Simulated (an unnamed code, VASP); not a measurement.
# Cross-check of OsAu (Au-Os-Os-Au stack, (100) layers) between VASP and the unnamed code

One calculation is typed for both programs; each brings its own data sets. How far apart do they land? The cell is taken from a series of runs on this material, whose earlier steps may have relaxed, scaled, displaced or heated it; both programs get it as it stands.

Calculated with the unnamed code; plane waves, with VASP 6.6.1 beside it; LDA.

**1. Starting point**

The cell holds 4 atoms: 2 Au and 2 Os. Cell: a = 2.722 Å, b = 2.722 Å, c = 35.295 Å, α = 90.0°, β = 90.0°, γ = 90.0°. It derives from OsAu. Vacuum lies along c.

**2. The unnamed code: zone-centre phonons, LDA**

The unnamed code runs on its PAW soft_1 files.

Second derivatives magnify differences that forces hide, and they need a tight electronic threshold.

input.yaml reads:

```yaml
crystal:
  lattice:
    - [2.72246169, 0.0, 0.0]
    - [0.0, 2.72246169, 0.0]
    - [0.0, 0.0, 35.2952772987]
  atoms:
    - { symbol: Au, position: [0.0, 0.0, 0.1545965085] }
    - { symbol: Os, position: [0.5, 0.5, 0.2134924009] }
    - { symbol: Os, position: [0.0, 0.0, 0.2610084752] }
    - { symbol: Au, position: [0.5, 0.5, 0.3199043676] }
  periodic: [true, true, false]
kpoints:
  mp_grid: { grid: [6, 6, 1] }
hamiltonian:
  xc: lda
  pseudopotentials: { kind: paw, paw: { folder: soft_1 }, xc_functional: pbe }
scf:
  occupations: { method: methfessel_paxton, width: 0.2 }
output:
  eigenvalues: true
phonons:
  method: dfpt
  qmesh: [2, 2, 1]
  temperatures: { t_max: 1000, t_step: 50 }
  qpath:
    path: [[0.0, 0.0, 0.0], [0.0, 0.5, 0.0], [0.5, 0.5, 0.0], [0.0, 0.0, 0.0]]
    npoints: 10
```

Command:

```bash
dft run input.yaml --threads 4 --pin off --max-ram 12288MiB --backend cpu --events-out ev --progress --plain --runs-dir out
```

Numbers of over 12 decimals in the logs are rounded to 6 here.

The program printed:

```text
Warning: crystal.symmetry: narrowed to the stabiliser of the run's FFT grids — unitary ops 16 → 8. A phonons.method: dfpt run fills in the rows of the dynamical matrix that it does not solve by its symmetry operations, which is exact only for operations that map its FFT grids onto themselves: filled in by any other, the frequencies could depend on the order in which like atoms are typed, or, by more than the grids' own error, on where the crystal sits among the grids' points. Excluded: 8 operations. The run can therefore solve more perturbations, solve them on more k-points, or both, and cost more. [rest of the remark cut]
Engine: dft, aarch64-unknown-linux-gnu
Pseudopotentials: kind: paw
Pseudopotential: Au, paw, valence charge 19, recommended cutoff 420 eV (normal), soft_1/Au.paw
Pseudopotential: Os, paw, valence charge 16, recommended cutoff 420 eV (normal), soft_1/Os.paw
Functional definition: SPW92
  exchange = slater_x
  correlation = pw_c
Crystal: 4 atoms, lattice volume = 261.601 Å³
Basis set: ecut = 420 eV, 5209 PW (Γ), exchange–correlation on 40×40×480 points (8 copies of the dense FFT grid, shifted against one another)
Bands: 42, of which v1, the nominal top of the filled ones, is band 35 counted from 1 (34 counted from 0)
Symmetry: 16 space group operations
k-points: 10 of 36 (irreducible under 8 space group operations)
Non-local potential: Au, projectors of the file, l = 0: 3, l = 1: 2, l = 2: 2, l = 3: 1
Non-local potential: Os, projectors of the file, l = 0: 3, l = 1: 2, l = 2: 2, l = 3: 1
PAW form: soft (Blöchl's): semilocal exchange-correlation on the pseudo side does not see the compensation charge
PAW frozen core: Au, regenerated for the run's functional, and the local potential with it (the file was generated under x = pbe(κ = 0.804, μ = 0.219515), c = pbe(β = 0.066725))
PAW frozen core: Os, regenerated for the run's functional, and the local potential with it (the file was generated under x = pbe(κ = 0.804, μ = 0.219515), c = pbe(β = 0.066725))
PAW one-centre angular grid: Au, 590 points (default); XC on 64 Gauss nodes
PAW one-centre angular grid: Os, 590 points (default); XC on 64 Gauss nodes
Initial density: superposition of atomic densities (neutral atoms: chi_scale 0, normalization atom)
Initial wavefunctions: pseudopotential atomic-orbital guess
Functional: x = slater, c = lda
SCF iter   1: F=—  HF=-47973.460135 eV  |F-HF|=—  |Δ(HF+E_count)|=         —  Δρ=6.22e-2  dr2=4.91e1  ethr=3.10e-3  ⟨swp⟩=15.0  Hψ=3150  notcnv=0
preconditioner: auto → LDOS  [insulator: Δε(μ)=0.147 eV  Ē_g=7.017 eV  σ=0.200 eV  W_gap=0.53  n_scr=24 (ndim 8)  ℏωp=14.2 eV  f_vac=0.730  D(μ)=4.04/eV (n_scr^D=18)  ε∞_Penn≈5.1  β→1.0]
SCF iter   2: F=—  HF=-47971.138212 eV  |F-HF|=—  |Δ(HF+E_count)|=    2.32e0  S|Δr|=    0.00e0  Δρ=4.44e-2  dr2=5.72e0  ethr=3.10e-3  ⟨swp⟩=4.9  Hψ=1376  notcnv=0  defer=10
SCF iter   3: F=—  HF=-47969.598036 eV  |F-HF|=—  |Δ(HF+E_count)|=    1.54e0  S|Δr|=    0.00e0  Δρ=1.23e-2  dr2=9.86e-1  ethr=3.10e-3  ⟨swp⟩=3.5  Hψ=1136  notcnv=0  defer=19
SCF iter   4: F=—  HF=-47969.490453 eV  |F-HF|=—  |Δ(HF+E_count)|=   1.08e-1  S|Δr|=    0.00e0  Δρ=5.38e-3  dr2=3.18e-1  ethr=1.41e-3  ⟨swp⟩=3.2  Hψ=955  notcnv=0  defer=19
SCF iter   5: F=—  HF=-47969.459104 eV  |F-HF|=—  |Δ(HF+E_count)|=   3.13e-2  S|Δr|=    0.00e0  Δρ=1.90e-3  dr2=2.81e-2  ethr=4.55e-4  ⟨swp⟩=2.4  Hψ=652  notcnv=0  defer=19
SCF iter   6: F=—  HF=-47969.458824 eV  |F-HF|=—  |Δ(HF+E_count)|=   2.80e-4  S|Δr|=    0.00e0  Δρ=5.15e-4  dr2=6.43e-4  ethr=4.02e-5  ⟨swp⟩=3.1  Hψ=890  notcnv=0  defer=19
SCF iter   7: F=—  HF=-47969.458727 eV  |F-HF|=—  |Δ(HF+E_count)|=   9.64e-5  S|Δr|=    0.00e0  Δρ=1.58e-4  dr2=4.26e-5  ethr=9.19e-7  ⟨swp⟩=3.8  Hψ=1053  notcnv=0  defer=19
SCF iter   8: F=—  HF=-47969.458728 eV  |F-HF|=—  |Δ(HF+E_count)|=   2.33e-7  S|Δr|=    0.00e0  Δρ=4.61e-5  dr2=2.48e-5  ethr=6.09e-8  ⟨swp⟩=3.7  Hψ=997  notcnv=0  defer=19
SCF iter   9: F=—  HF=-47969.458723 eV  |F-HF|=—  |Δ(HF+E_count)|=   4.33e-6  S|Δr|=    0.00e0  Δρ=2.12e-5  dr2=1.62e-6  ethr=3.55e-8  ⟨swp⟩=2.6  Hψ=715  notcnv=0  defer=19
SCF iter  10: F=—  HF=-47969.458604 eV  |F-HF|=—  |Δ(HF+E_count)|=   1.19e-4  S|Δr|=    0.00e0  Δρ=9.38e-6  dr2=1.91e-7  ethr=2.32e-9  ⟨swp⟩=3.3  Hψ=818  notcnv=0  defer=19
SCF iter  11: F=—  HF=-47969.458604 eV  |F-HF|=—  |Δ(HF+E_count)|=   6.13e-8  S|Δr|=    0.00e0  Δρ=2.23e-6  dr2=1.71e-8  ethr=2.73e-10  ⟨swp⟩=3.2  Hψ=941  notcnv=0  defer=19
SCF iter  12: F=—  HF=-47969.458604 eV  |F-HF|=—  |Δ(HF+E_count)|=   1.56e-8  S|Δr|=    0.00e0  Δρ=9.33e-7  dr2=3.28e-9  ethr=2.45e-11  ⟨swp⟩=3.9  Hψ=926  notcnv=0  defer=19
SCF iter  13: F=—  HF=-47969.458604 eV  |F-HF|=—  |Δ(HF+E_count)|=   4.13e-9  S|Δr|=    0.00e0  Δρ=2.32e-7  dr2=9.95e-11  ethr=4.68e-12  ⟨swp⟩=2.5  Hψ=780  notcnv=0  defer=19
SCF iter  14: F=-47969.458604 eV  HF=-47969.458604 eV  |F-HF|=9.75e-10  |Δ(HF+E_count)|=   1.76e-9  S|Δr|=    0.00e0  Δρ=4.27e-8  dr2=3.49e-12  ethr=1.00e-12  ⟨swp⟩=27.0  Hψ=4228  notcnv=0
SCF 1 converged in 14 iterations: F = -47969.458604 eV  dr2 = 3.49e-12
  greatest PAW one-centre occupation: 1.001 electrons in one spin orbital (limit 2), on the Au atom at site 3 (counted from 0), in its partial waves of l = 0
phonons: the bands overlap, so this run is a metal and interpolates without the dipole-dipole term. If the crystal is really an insulator or semiconductor, its LO-TO splitting is missing
NSCF: frozen V_eff on 10 k-points
WARN: eigensolver did not converge (k=0): 1 band(s) unlocked after 2 eigensolves, warm-restarted (20 sweeps on the last) at ethr=2.84e-12 eV (storage-precision floor; scheduled 1.00e-12 eV) (lowest unlocked band 41, counted from 0; max residual 9.94e-4 eV among the unlocked bands, 9.94e-4 eV over every band; other slots of this pass that fall short are told together in one closing line; warning suppressed until the next SCF loop or pass starts)
WARN: eigensolver did not converge in 6 slots of this pass, the one above among them; of largest residual over every band (k=0): 1 band(s) unlocked (lowest unlocked band 41, counted from 0; max residual 9.94e-4 eV among the unlocked bands, 9.94e-4 eV over every band); of lowest unlocked band (k=0): band 41
NSCF: frozen V_eff on 16 k-points
DFPT response loops at q = (0, 0, 0) (fractional): preconditioner auto → none (partly filled bands, converged f_vac=0.728); β = 0.50; Broyden in place of MSR1
NSCF: frozen V_eff on 32 k-points
DFPT response loops at q = (0, -0.5, 0) (fractional): mixed as the last ones told, above
NSCF: frozen V_eff on 32 k-points
DFPT response loops at q = (-0.5, -0.5, 0) (fractional): mixed as the last ones told, above
SCF converged after 14 iterations
Stability not checked: this state was not tested for a lower state beside it, because cold or Methfessel-Paxton smearing, or corrected tetrahedra, fill the levels in a way that the test cannot read (fill_not_monotonic; see scf.lower_state_search)
Free energy (F): -47969.458604 eV
Harris-Foulkes:  -47969.458604 eV  (|F-HF|=9.75e-10)
Internal energy: -47969.465832 eV  (E = F + TS)
E sigma→0 (E₀):  -47969.460411 eV
Entropy (-TS):   0.007228 eV (1.807 meV/atom)
Fermi energy:    -5.406276 eV
Step filling:    the computed levels leave a gap of 0.0773 eV = 0.4 smearing widths at the electron count; against every level under it full and every level over it empty, smearing changes F+E_penalty+E_count by +3.207 meV and its σ→0 estimate by +1.400 meV
--- Per-component energies (eV) ---
  E_band       = -2532.164236
  E_kinetic    = 2144.661306
  E_local      = -377237.059878  (includes V_loc(G=0)·N_el)
  E_nonlocal   = 617.182986
  E_hartree    = 187136.657850
  E_xc         = -893.682377
  E_vxc        = -1015.231572  (∫ρ·V_xc dr)
  E_paw        = -36459.986795  (= ΣΔE_a)
  E_vpaw       = -1315.037023  (= ΣTr[D̂ρ^β])
  E_aug_tail   = 0.003897  (compensation charges beyond the density's cutoff)
  E_ewald      = 176720.986041
  E_core_change = 1.771138  (= ΣΔE_core)
  E_smearing   = 0.007228  (= −TS)
  E_closure    = 0.000000  (closes the sum)
  Σ components = -47969.458604   (vs F -47969.458604, Δ=0.00e0)
--- Band table (eV; the first three rows and the last of 10) ---
  k-point 0: bands = [... 31 lower, -7.5002, -7.1130, -7.1130, -5.8052, -5.6830, -5.3922, -3.7058, -3.7058, ... 3 higher]
  k-point 1: bands = [... 31 lower, -7.9452, -7.5494, -7.1831, -6.2030, -5.6822, -5.1713, -4.2295, -3.6361, ... 3 higher]
  k-point 2: bands = [... 31 lower, -7.6473, -7.3302, -7.0727, -6.8904, -5.7964, -3.9454, -3.8924, -3.2162, ... 3 higher]
  k-point 9: bands = [... 31 lower, -5.5824, -4.3617, -4.3617, -2.3073, -2.3073, -2.2891, -2.2891, 1.1099, ... 3 higher]
--- Phonons (Γ-DFPT): 8 representative perturbations + reference (Σ response iterations 39) ---
  ASR residual: 6.745e-5 → 0.000e0 eV/Å²; symmetrization residual: 4.077e-5 eV/Å²
  The last average, over the group as it would stand without the narrowing to the FFT grids, took up to 3.162e-5 eV/Å² of the zone centre's force constants
  ASR residual per site (eV/Å²): 6.18e-5 6.74e-5 4.32e-5 4.10e-6
  Γ frequencies (cm⁻¹): 0.00 0.00 0.00 52.39 52.39 74.16 74.16 92.16 142.06 197.30 197.30 236.23
--- Phonons (arbitrary-q DFPT): 3 irreducible q on the 2×2×1 mesh ---
  q = [0.0000, 0.0000, 0.0000] (star 1, of the zone-centre solve; hermiticity 3.62e-6, symmetrization 9.49e-13, taken by the last average 1.40e-6): -0.00 0.00 0.00 52.39 52.39 74.16 74.16 92.16 142.06 197.30 197.30 236.23
  q = [0.0000, -0.5000, 0.0000] (star 2, 12 solved perturbations on 16 of 36 k-point pairs; hermiticity 9.00e-6, symmetrization 2.91e-9, taken by the last average 1.03e-6): 47.95 47.95 84.78 84.78 114.33 114.33 148.37 148.37 167.05 167.05 224.14 224.14
  q = [-0.5000, -0.5000, 0.0000] (star 1, 8 solved perturbations in 104 linear systems a pass and spin channel, the states on 16 of 36 k-point pairs; hermiticity 3.66e-6, symmetrization 1.75e-9, taken by the last average 1.12e-6): 101.96 101.96 150.01 150.01 150.26 150.26 159.35 159.35 164.88 164.88 237.69 237.69
  sum rule: each row above includes the acoustic sum rule's correction from the zone centre's row sums; it moved no ω² by more than (0.31 cm⁻¹)²
  mesh force constants: q→R imaginary residual 1.72e-17; ASR residual 6.745e-5 → 0.000e0 eV/Å²; symmetrization residual 7.105e-15 eV/Å²
  interpolated dispersion: 31 rows × 12 modes
  density of states and harmonic sums: on the 24×24×1 q-mesh, interpolated from the force constants of a 2×2×1 supercell (no non-analytic term)
  largest difference from the sums on the solved wave vectors: F 1.27e-1 eV, S 1.89e-4 and C_V 6.18e-5 eV/K
  zero-point energy: 0.099370 eV/cell   skipped modes (ω ≤ 0): 6, of them read as no rigid motion or as one in doubt: 3 (2.778e-2 modes/cell left out, lowest -7.15 cm⁻¹)   left out of the sums: 2.75e-3 of the cell's modes: C_V's classical limit lies that fraction below 3 k_B per atom; for a crystal, a wire or a layer, F and S can be off by more, and a phonons.interpolated_qmesh denser along its periods is the remedy for the sampling
```

Elapsed: 3.6 min, on 4 threads of Arm Neoverse V1, shared host; peak memory 1 GiB.

(Part 1 of 3 ends here.)

[Lines on the potential files, build, host, timing and source positions are cut from VASP's logs without a mark.]

[Logs are printed without paths, hosts, clocks, repeated set-up lines and the standing remarks that a program may print on its own settings, such as how far it seeks lower states.]

[Hosts, paths, dates, database ids (printed as entryN), source tags and the programs' standing remarks are cut or masked in the printed files.]

[VASP runs that did not converge can be left out without a line of their own.]
